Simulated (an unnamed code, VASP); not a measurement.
# SiTe2: VASP beside the unnamed code, part 2 of 2

One calculation is typed for both programs; each brings its own data sets. How far apart do they land? The cell is taken from a series of runs on this material, whose earlier steps may have relaxed, scaled, displaced or heated it; both programs get it as it stands.

VASP 6.6.1 and the unnamed code.

So far: The structure; the unnamed code: zone-centre phonons, PBEsol.

**3. VASP: zone-centre phonons, PBEsol**

Level of this step: PBEsol; plane waves and PAW (Si, Te) (VASP).

The same cell, functional, mesh and smearing now go to VASP, with its own data sets.

Lines of VASP's logs that name or quote its potential files are left out.

INCAR reads:

```
SYSTEM = SiTe2
PREC = Accurate
ENCUT = 500
EDIFF = 1E-08
NELM = 120
ISMEAR = 1
SIGMA = 0.2
LREAL = .FALSE.
ALGO = Normal
GGA = PS
NBANDS = 14
LORBIT = 11
LWAVE = .FALSE.
LCHARG = .FALSE.
ISIF = 2
LDIPOL = .TRUE.
IDIPOL = 3
DIPOL = 0.5 0.5 0.329
LVHAR = .TRUE.
IBRION = 8
LASPH = .TRUE.
GGA_COMPAT = .FALSE.
NELMDL = -8
KPAR = 2
```

POSCAR reads:

```
SiTe2
1.0
    3.7396058904      0.0000000000      0.0000000000
   -1.8698029452      3.2385937012      0.0000000000
    0.0000000000      0.0000000000     30.4240000000
Si Te
1 2
Direct
    0.0000000000      0.0000000000      0.3286878780
    0.3333333333      0.6666666667      0.3818136201
    0.6666666667      0.3333333333      0.2755621359
```

KPOINTS reads:

```
Automatic mesh
0
Gamma
15 15 1
0 0 0
```

PAW data sets: Si and Te (PBE family, release 64).

Run with:

```
$ mpirun -np 2 vasp_std
```

Numbers of over 12 decimals in the logs are rounded to 6 here.

What it wrote:

```text
[banner, memory and clock lines left out]
running    2 mpi-ranks, on    1 nodes
 distrk:  each k-point on    1 cores,    2 groups
 distr:  one band on    1 cores,    1 groups

 POSCAR found type information on POSCAR SiTe
 POSCAR found :  2 types and       3 ions
|                                                                             |
|               ----> ADVICE to this user running VASP <----                  |
|                                                                             |
|     You enforced a specific xc type in the INCAR file but a different       |
|     [... a line on the potential file left out ...]
|     I HOPE YOU KNOW WHAT YOU ARE DOING!                                     |
|                                                                             |

 LDA part: xc-table for (Slater+PW92), standard interpolation
 POSCAR, INCAR and KPOINTS ok, starting setup
 FFT: planning ... GRIDC
 FFT: planning ... GRID_SOFT
 FFT: planning ... GRID
 WAVECAR not read
 entering main loop
       N       E                     dE             d eps       ncg     rms          rms(c)
DAV:   1     0.105865809027E+03    0.10587E+03   -0.42563E+03   756   0.730E+02
DAV:   2    -0.203644475144E+01   -0.10790E+03   -0.10023E+03  1248   0.124E+02
DAV:   3    -0.124577434378E+02   -0.10421E+02   -0.10193E+02  1040   0.488E+01
DAV:   4    -0.127737255339E+02   -0.31598E+00   -0.31482E+00  1018   0.104E+01
DAV:   5    -0.127868202367E+02   -0.13095E-01   -0.13093E-01  1250   0.229E+00
DAV:   6    -0.127869389288E+02   -0.11869E-03   -0.11869E-03  1088   0.190E-01
DAV:   7    -0.127869449098E+02   -0.59810E-05   -0.59813E-05  1258   0.374E-02
DAV:   8    -0.127869450377E+02   -0.12787E-06   -0.12765E-06  1130   0.407E-03    0.961E+00
DAV:   9    -0.126933476406E+02    0.93597E-01   -0.79090E-02   984   0.188E+00    0.525E+00
DAV:  10    -0.126622511305E+02    0.31097E-01   -0.67732E-02  1008   0.148E+00    0.483E-01
DAV:  11    -0.126618337784E+02    0.41735E-03   -0.75664E-03   996   0.546E-01    0.311E-01
DAV:  12    -0.126617152537E+02    0.11852E-03   -0.79331E-04  1196   0.166E-01    0.160E-01
DAV:  13    -0.126614079585E+02    0.30730E-03   -0.58477E-04   984   0.132E-01    0.137E-01
DAV:  14    -0.126615290478E+02   -0.12109E-03   -0.68636E-05   936   0.533E-02    0.327E-02
[...]
DAV:  22    -0.126619013256E+02   -0.45654E-05   -0.16191E-07   948   0.117E-03    0.454E-04
DAV:  23    -0.126619032952E+02   -0.19696E-05   -0.25847E-08   974   0.552E-04    0.320E-04
DAV:  24    -0.126619047125E+02   -0.14173E-05   -0.19643E-08   858   0.396E-04    0.366E-04
DAV:  25    -0.126619050594E+02   -0.34687E-06   -0.34153E-10   804   0.135E-04    0.166E-04
DAV:  26    -0.126619053771E+02   -0.31766E-06   -0.22816E-09   720   0.169E-04    0.901E-05
DAV:  27    -0.126619054159E+02   -0.38838E-07    0.47146E-10   786   0.645E-05    0.669E-05
DAV:  28    -0.126619054329E+02   -0.16967E-07    0.68417E-10   684   0.357E-05    0.377E-05
DAV:  29    -0.126619054368E+02   -0.38726E-08    0.71787E-10   738   0.207E-05
   1 F= -.12661905E+02 E0= -.12661764E+02  d E =-.425801E-03
 Linear response reoptimize wavefunctions to high precision
DAV:   1    -0.126619054381E+02   -0.13589E-08    0.74864E-10   672   0.113E-05
DAV:   2    -0.126619054381E+02   -0.22283E-10    0.75491E-10   786   0.542E-06
 Linear response DOF=           4
 Linear response progress:
  Degree of freedom:   1/  4
       N       E                     dE             d eps       ncg     rms          rms(c)
RMM:   1    -0.189504147169E-01   -0.18950E-01    0.12520E-02  4356   0.842E-01
RMM:   2    -0.165029060847E-01    0.24475E-02   -0.14208E-03  2880   0.213E-01    0.976E-02
RMM:   3    -0.165353555168E-01   -0.32449E-04   -0.71961E-05  2910   0.523E-02    0.551E-02
RMM:   4    -0.166083358536E-01   -0.72980E-04   -0.29507E-05  2886   0.284E-02    0.530E-03
RMM:   5    -0.165980919310E-01    0.10244E-04   -0.13915E-06  3083   0.730E-03    0.226E-03
RMM:   6    -0.165898914246E-01    0.82005E-05   -0.18505E-07  3149   0.224E-03    0.862E-04
RMM:   7    -0.165905963100E-01   -0.70489E-06   -0.14489E-08  3091   0.782E-04    0.270E-04
RMM:   8    -0.165911928090E-01   -0.59650E-06   -0.28184E-09  3254   0.217E-04    0.589E-05
RMM:   9    -0.165912680421E-01   -0.75233E-07   -0.12515E-09  3039   0.113E-04    0.402E-05
RMM:  10    -0.165912763720E-01   -0.83299E-08   -0.13080E-09  3375   0.308E-05    0.516E-06
 first order change of Fermi-energy  -0.17031E-03
 force on displaced ion       1 direction 1 :  -4.073   0.000   0.000
 Linear response progress:
  Degree of freedom:   2/  4
       N       E                     dE             d eps       ncg     rms          rms(c)
RMM:   1    -0.336336673089E-01   -0.33634E-01    0.17203E-02  1831   0.884E-01
RMM:   2    -0.314613395059E-01    0.21723E-02   -0.17358E-03  1289   0.232E-01    0.227E-01
RMM:   3    -0.292602510943E-01    0.22011E-02   -0.48327E-03  1518   0.193E-01    0.156E-01
RMM:   4    -0.280056727205E-01    0.12546E-02   -0.63978E-04  1258   0.919E-02    0.619E-02
RMM:   5    -0.280259141303E-01   -0.20241E-04   -0.10639E-04  1288   0.453E-02    0.231E-02
RMM:   6    -0.280484340654E-01   -0.22520E-04   -0.35182E-06  1337   0.108E-02    0.173E-02
RMM:   7    -0.280952651752E-01   -0.46831E-04   -0.39082E-06  1378   0.919E-03    0.388E-03
RMM:   8    -0.280959059435E-01   -0.64077E-06   -0.14638E-07  1372   0.194E-03    0.150E-03
RMM:   9    -0.281131185676E-01   -0.17213E-04   -0.12864E-06  1372   0.390E-03    0.629E-04
RMM:  10    -0.281170230541E-01   -0.39045E-05   -0.97150E-08  1401   0.100E-03    0.439E-04
RMM:  11    -0.281211270666E-01   -0.41040E-05   -0.29056E-07  1377   0.131E-03    0.287E-04
RMM:  12    -0.281216130902E-01   -0.48602E-06   -0.18432E-07  1455   0.569E-04    0.111E-04
RMM:  13    -0.281214545646E-01    0.15853E-06   -0.40274E-07  1433   0.488E-04    0.106E-04
RMM:  14    -0.281211986455E-01    0.25592E-06   -0.58371E-07  1495   0.291E-04    0.355E-05
RMM:  15    -0.281207300979E-01    0.46855E-06   -0.34673E-07  1458   0.216E-04    0.267E-05
RMM:  16    -0.281201555181E-01    0.57458E-06   -0.36258E-07  1479   0.112E-04    0.201E-05
RMM:  17    -0.281199903131E-01    0.16521E-06   -0.17205E-07  1453   0.335E-05    0.365E-06
RMM:  18    -0.281198693624E-01    0.12095E-06   -0.54026E-08  1414   0.214E-05    0.541E-06
RMM:  19    -0.281198488348E-01    0.20528E-07   -0.24923E-08  1265   0.693E-06    0.119E-06
RMM:  20    -0.281198521041E-01   -0.32693E-08   -0.45634E-09  1216   0.392E-06    0.674E-07
 first order change of Fermi-energy   0.26450E-01
 force on displaced ion       1 direction 3 :  -0.000   0.000  -4.894
 Linear response progress:
  Degree of freedom:   3/  4
       N       E                     dE             d eps       ncg     rms          rms(c)
RMM:   1    -0.409361613392E-01   -0.40936E-01    0.33383E-02  7619   0.104E+00
RMM:   2    -0.404579984687E-01    0.47816E-03   -0.20744E-03  5161   0.281E-01    0.708E-02
RMM:   3    -0.405190982532E-01   -0.61100E-04   -0.12946E-04  5154   0.681E-02    0.509E-02
RMM:   4    -0.405898233189E-01   -0.70725E-04   -0.21310E-05  5293   0.274E-02    0.143E-02
RMM:   5    -0.406149578380E-01   -0.25135E-04   -0.18222E-06  5503   0.877E-03    0.349E-03
RMM:   6    -0.406102107794E-01    0.47471E-05   -0.20056E-07  5546   0.259E-03    0.557E-04
RMM:   7    -0.406091830435E-01    0.10277E-05   -0.16928E-08  5849   0.757E-04    0.261E-04
RMM:   8    -0.406094050274E-01   -0.22198E-06    0.31549E-08  5742   0.284E-04    0.106E-04
RMM:   9    -0.406097219055E-01   -0.31688E-06    0.45760E-08  5792   0.146E-04    0.246E-05
RMM:  10    -0.406096925986E-01    0.29307E-07    0.49898E-08  5903   0.538E-05    0.936E-06
RMM:  11    -0.406096958473E-01   -0.32487E-08   -0.63229E-09  5693   0.203E-05    0.575E-06
 first order change of Fermi-energy  -0.31692E-05
 force on displaced ion       2 direction 1 :  -2.647   0.003   0.003
 Linear response progress:
  Degree of freedom:   4/  4
       N       E                     dE             d eps       ncg     rms          rms(c)
RMM:   1    -0.881337084469E-01   -0.88134E-01    0.11688E-01  2150   0.143E+00
RMM:   2    -0.777714074069E-01    0.10362E-01   -0.65433E-03  1353   0.514E-01    0.205E-01
RMM:   3    -0.750144083614E-01    0.27570E-02   -0.75442E-03  1512   0.275E-01    0.167E-01
RMM:   4    -0.731948951294E-01    0.18195E-02   -0.80908E-04  1261   0.114E-01    0.633E-02
RMM:   5    -0.731747698940E-01    0.20125E-04   -0.15074E-04  1317   0.507E-02    0.224E-02
RMM:   6    -0.732499163038E-01   -0.75146E-04   -0.71455E-06  1352   0.140E-02    0.158E-02
RMM:   7    -0.733739760751E-01   -0.12406E-03   -0.75826E-06  1396   0.115E-02    0.312E-03
RMM:   8    -0.733838630874E-01   -0.98870E-05   -0.56687E-07  1396   0.319E-03    0.194E-03
RMM:   9    -0.734484884639E-01   -0.64625E-04   -0.18797E-06  1346   0.467E-03    0.869E-04
RMM:  10    -0.734631001613E-01   -0.14612E-04   -0.32732E-07  1390   0.160E-03    0.624E-04
RMM:  11    -0.734830921401E-01   -0.19992E-04   -0.11657E-06  1376   0.259E-03    0.333E-04
RMM:  12    -0.734833213424E-01   -0.22920E-06   -0.43594E-07  1449   0.528E-04    0.286E-04
RMM:  13    -0.734852593784E-01   -0.19380E-05   -0.61448E-07  1463   0.103E-03    0.186E-04
RMM:  14    -0.734848973814E-01    0.36200E-06   -0.86733E-07  1455   0.541E-04    0.960E-05
[...]
RMM:  19    -0.734812827876E-01    0.18438E-06   -0.31844E-08  1426   0.271E-05    0.340E-06
RMM:  20    -0.734813045450E-01   -0.21757E-07   -0.16510E-08  1379   0.116E-05    0.433E-06
RMM:  21    -0.734813435693E-01   -0.39024E-07   -0.12869E-09  1340   0.655E-06    0.152E-06
RMM:  22    -0.734813955625E-01   -0.51993E-07    0.15132E-09  1240   0.385E-06    0.180E-06
RMM:  23    -0.734814609338E-01   -0.65371E-07    0.39767E-11  1222   0.310E-06    0.564E-07
RMM:  24    -0.734814845146E-01   -0.23581E-07    0.13403E-09  1135   0.287E-06    0.662E-07
RMM:  25    -0.734815079104E-01   -0.23396E-07    0.14127E-09  1077   0.200E-06    0.200E-07
RMM:  26    -0.734815142796E-01   -0.63692E-08    0.51046E-10   974   0.171E-06    0.159E-07
 first order change of Fermi-energy   0.99774E+00
 force on displaced ion       2 direction 3 :   0.000  -0.000 -10.269
 Linear response finished
```

From OUTCAR (step 3):

```text
ion  position               nearest neighbor table
   1  0.000  0.000  0.329-   3 2.70   2 2.70   3 2.70   2 2.70   3 2.70   2 2.70
   2  0.333  0.667  0.382-   1 2.70   1 2.70   1 2.70
   3  0.667  0.333  0.276-   1 2.70   1 2.70   1 2.70

  LATTYP: Found a hexagonal cell.
 ALAT       =     3.7396058904
 C/A-ratio  =     8.1356166643

 Subroutine GETGRP returns: Found 12 space group operations
 (whereof  6 operations were pure point group operations)

The static configuration has the point symmetry C_3v.
 The point group associated with its full space group is D_3d.

 Found     27 irreducible k-points:

   k-points           NKPTS =     27   k-points in BZ     NKDIM =     27   number of bands    NBANDS=     14

   dimension x,y,z NGX =    28 NGY =   28 NGZ =  224
   dimension x,y,z NGXF=    56 NGYF=   56 NGZF=  448

   ENCUT  =  500.0 eV  36.75 Ry    6.06 a.u.   6.82  6.82 55.47*2*pi/ulx,y,z

   NELECT =      16.0000    total number of electrons

 k-points in reciprocal lattice and weights: Automatic mesh
   0.00000000  0.00000000  0.00000000       0.004
   0.06666667  0.00000000  0.00000000       0.027
   0.13333333  0.00000000  0.00000000       0.027
   0.20000000  0.00000000  0.00000000       0.027
   0.26666667  0.00000000  0.00000000       0.027
   0.33333333  0.00000000  0.00000000       0.027
   0.40000000  0.00000000  0.00000000       0.027
   0.46666667  0.00000000  0.00000000       0.027
   0.06666667  0.06666667  0.00000000       0.027
[...]
0.33333333  0.26666667  0.00000000       0.053
   0.33333333  0.33333333  0.00000000       0.009

 dipolmoment           0.000000      0.000000      0.000000 electrons x Angstroem

 average (electrostatic) potential at core
       1 -92.1903       2 -96.4282       3 -96.4282

  Total        0.0710847      0.0710847      0.1110673      0.0000000     -0.0000000      0.0000000
  in kB        0.3090924      0.3090924      0.4829457      0.0000000     -0.0000000      0.0000000
  external PRESSURE =       0.3670435 kB  Pullay stress =       0.0000000 kB

  energy-cutoff  :      500.00
  volume of cell :      368.47
      direct lattice vectors                 reciprocal lattice vectors
     3.739605890  0.000000000  0.000000000     0.267407858  0.154387999  0.000000000
    -1.869802945  3.238593701  0.000000000     0.000000000  0.308775997  0.000000000
     0.000000000  0.000000000 30.424000000     0.000000000  0.000000000  0.032868788

 POSITION                                       TOTAL-FORCE (eV/Angst)
 -----------------------------------------------------------------------------------
      0.00000      0.00000     10.00000         0.000000      0.000000     -0.000000
     -0.00000      2.15906     11.61630        -0.000000     -0.000000      0.035503
      1.86980      1.07953      8.38370         0.000000     -0.000000     -0.035503
 -----------------------------------------------------------------------------------
    total drift:                               -0.000000      0.000000      0.000004

 Eigenvectors and eigenvalues of the dynamical matrix
 ----------------------------------------------------

   1 f  =    8.329095 THz    52.333247 2PiTHz  277.828701 cm-1    34.446353 meV
             X         Y         Z           dx          dy          dz
      0.000000  0.000000 10.000000    -0.000000    0.000000    0.806441
     -0.000000  2.159062 11.616298     0.000000   -0.000000   -0.418123
      1.869803  1.079531  8.383702     0.000000   -0.000000   -0.418123

   2 f  =    6.273926 THz    39.420237 2PiTHz  209.275630 cm-1    25.946860 meV
             X         Y         Z           dx          dy          dz
      0.000000  0.000000 10.000000    -0.948879   -0.000012   -0.000000
     -0.000000  2.159062 11.616298     0.223191    0.000003   -0.000000
      1.869803  1.079531  8.383702     0.223191    0.000003    0.000000

   3 f  =    6.273926 THz    39.420237 2PiTHz  209.275630 cm-1    25.946860 meV
             X         Y         Z           dx          dy          dz
      0.000000  0.000000 10.000000    -0.000012    0.948879   -0.000000
     -0.000000  2.159062 11.616298     0.000003   -0.223191    0.000000
      1.869803  1.079531  8.383702     0.000003   -0.223191    0.000000

   4 f  =    4.448069 THz    27.948042 2PiTHz  148.371610 cm-1    18.395727 meV
             X         Y         Z           dx          dy          dz
      0.000000  0.000000 10.000000     0.000000    0.000000   -0.000000
     -0.000000  2.159062 11.616298    -0.000000   -0.000000   -0.707107
      1.869803  1.079531  8.383702     0.000000    0.000000    0.707107

   5 f  =    2.493665 THz    15.668160 2PiTHz   83.179714 cm-1    10.312966 meV
             X         Y         Z           dx          dy          dz
      0.000000  0.000000 10.000000     0.000000   -0.000000   -0.000000
     -0.000000  2.159062 11.616298    -0.707107   -0.000006   -0.000000
      1.869803  1.079531  8.383702     0.707107    0.000006   -0.000000

   6 f  =    2.493665 THz    15.668160 2PiTHz   83.179714 cm-1    10.312966 meV
             X         Y         Z           dx          dy          dz
      0.000000  0.000000 10.000000     0.000000   -0.000000   -0.000000
     -0.000000  2.159062 11.616298     0.000006   -0.707107   -0.000000
      1.869803  1.079531  8.383702    -0.000006    0.707107   -0.000000

   7 f/i=    0.005120 THz     0.032168 2PiTHz    0.170772 cm-1     0.021173 meV
             X         Y         Z           dx          dy          dz
      0.000000  0.000000 10.000000    -0.045863    0.312290   -0.000000
     -0.000000  2.159062 11.616298    -0.097490    0.663838   -0.000000
      1.869803  1.079531  8.383702    -0.097490    0.663838   -0.000000

   8 f/i=    0.005120 THz     0.032168 2PiTHz    0.170772 cm-1     0.021173 meV
             X         Y         Z           dx          dy          dz
      0.000000  0.000000 10.000000     0.312290    0.045863   -0.000000
     -0.000000  2.159062 11.616298     0.663838    0.097490   -0.000000
      1.869803  1.079531  8.383702     0.663838    0.097490   -0.000000

   9 f/i=    2.689847 THz    16.900810 2PiTHz   89.723654 cm-1    11.124310 meV
             X         Y         Z           dx          dy          dz
      0.000000  0.000000 10.000000    -0.000000   -0.000000   -0.591315
     -0.000000  2.159062 11.616298    -0.000000   -0.000000   -0.570240
      1.869803  1.079531  8.383702    -0.000000   -0.000000   -0.570240

 ELASTIC MODULI CONTR FROM IONIC RELAXATION (kBar)
 Direction    XX          YY          ZZ          XY          YZ          ZX
 --------------------------------------------------------------------------------
 XX         -24.6864    -11.5196    -64.6157      0.0000     14.9082     -0.0000
 YY         -11.5196    -24.6864    -64.6157      0.0000    -14.9082     -0.0000
 ZZ         -64.6157    -64.6157   -230.6353      0.0000      0.0000     -0.0000
 XY           0.0000      0.0000      0.0000     -6.5834     -0.0000     24.6180
 YZ          14.9082    -14.9082      0.0000     -0.0000    -33.7599      0.0000
 ZX          -0.0000     -0.0000     -0.0000     24.6180      0.0000    -92.0562
 --------------------------------------------------------------------------------

 vacuum level on the upper side and lower side of the slab         2.483         2.483
```

Energies printed during the response cycles are not total energies of the cell. The PAW data sets were made with PBE, which is usual practice but a small mismatch for other functionals.

**4. Comparison**

Known differences besides the potentials themselves: the unnamed code cuts the interaction across the vacuum, VASP repeats the sheet with a dipole correction (LDIPOL); the data sets hold 36 valence electrons in the unnamed code (on its PAW soft_1 files) and 16 in VASP; the cutoff is 420 eV in the unnamed code and 500 eV in VASP; the unnamed code makes its cores anew for this functional, VASP keeps those of its PBE data sets. Total energies have different zeros and are not compared.

Compared:

| quantity | unnamed code | VASP | difference |
| --- | --- | --- | --- |
| frequency 1 of the sorted lists (cm⁻¹) | 0.0 | -89.7 | +89.7 |

That frequency is where the two lists differ most. Here are all the zone-centre modes by rising frequency (cm⁻¹; imaginary ones negative). Three are rigid translations and should lie at zero:

| program | modes |
| --- | --- |
| unnamed code | 0.0, 0.0, 0.0, 82.5, 82.5, 147.5, 206.0, 206.0, 304.2 |
| VASP | -89.7, -0.2, -0.2, 83.2, 83.2, 148.4, 209.3, 209.3, 277.8 |

Not compared: the zone-centre modes one by one (VASP has an acoustic mode far from zero). Where the cell holds vacuum, a pressure given here is an average over it and none of the material.

**5. What came out**

| Quantity | Value |
| --- | --- |
| difference in frequency 1 of the sorted lists (zone-centre phonons, PBEsol) | 90 cm⁻¹ |

**Reading.** The difference in frequency 1 of the sorted lists is 90 cm⁻¹ (zone-centre phonons, PBEsol). The data sets hold unlike numbers of valence electrons (36 in the unnamed code and 16 in VASP), so part of the differences may come from the potentials. What causes the difference of the zone-centre phonons, PBEsol pair stays open here. Such differences can come from data sets, numerical settings and the points named under the comparisons, not from the functional's error against experiment.

**Going back: the dipole correction in a response run**

The input of VASP's phonon run in step 3 combines linear response (IBRION = 8) with the dipole correction (LDIPOL). VASP doesn't warn of that, but in this version the combination can spoil the modes that move atoms along the normal. The modes show it: a free slab can be moved in any direction at no cost, so three of them must be zero, yet only two lie within 10 cm⁻¹ of zero.

The rerun leaves the dipole correction out. Changes to INCAR:

```diff
-LDIPOL = .TRUE.
-IDIPOL = 3
-DIPOL = 0.5 0.5 0.329
-LVHAR = .TRUE.
-KPAR = 2
+KPAR = 8
```

KPAR shares the k points among the ranks. The runs of the test:

| run | LDIPOL |
| --- | --- |
| first run | on |
| rerun | off |
| finite displacements | on |

The modes in cm⁻¹, with imaginary ones negative and each column sorted, so that a row need not be the same vibration throughout:

| no. | first run | rerun | finite displacements | unnamed code, unchanged |
| --- | --- | --- | --- | --- |
| 1 | -89.7 | -0.2 | 0.0 | 0.0 |
| 2 | -0.2 | -0.2 | 0.0 | 0.0 |
| 3 | -0.2 | 0.0 | 0.0 | 0.0 |
| 4 | 83.2 | 83.2 | 83.3 | 82.5 |
| 5 | 83.2 | 83.2 | 83.3 | 82.5 |
| 6 | 148.4 | 148.3 | 148.3 | 147.5 |
| 7 | 209.3 | 209.3 | 209.2 | 206.0 |
| 8 | 209.3 | 209.3 | 209.2 | 206.0 |
| 9 | 277.8 | 306.9 | 307.1 | 304.2 |

Finite displacements (IBRION = 6) are an independent check, and do work with the dipole correction. Row by row, the rerun and that check differ by at most 0.2 cm⁻¹. The first run was on 2 MPI ranks of AMD EPYC 7R43 (Zen 3), shared host. The new runs used another build of VASP 6.6.1, on 8 MPI ranks of AMD EPYC (Zen 3) in a virtual machine, shared host.

Row by row, the first run and the rerun differ most at no. 1 (-89.7 against -0.2 cm⁻¹) and no. 9 (277.8 against 306.9 cm⁻¹). Row by row, the rerun and the unnamed code differ by at most 3.3 cm⁻¹. These values supersede the first ones. Other numbers and conclusions above still rest on the first settings, and may be off too.

[Lines on the potential files, build, host, timing and source positions are cut from VASP's logs without a mark.]

[Logs are printed without paths, hosts, clocks, repeated set-up lines and the standing remarks that a program may print on its own settings, such as how far it seeks lower states.]

[Hosts, paths, dates, database ids (printed as entryN), source tags and the programs' standing remarks are cut or masked in the printed files.]

[VASP runs that did not converge can be left out without a line of their own.]
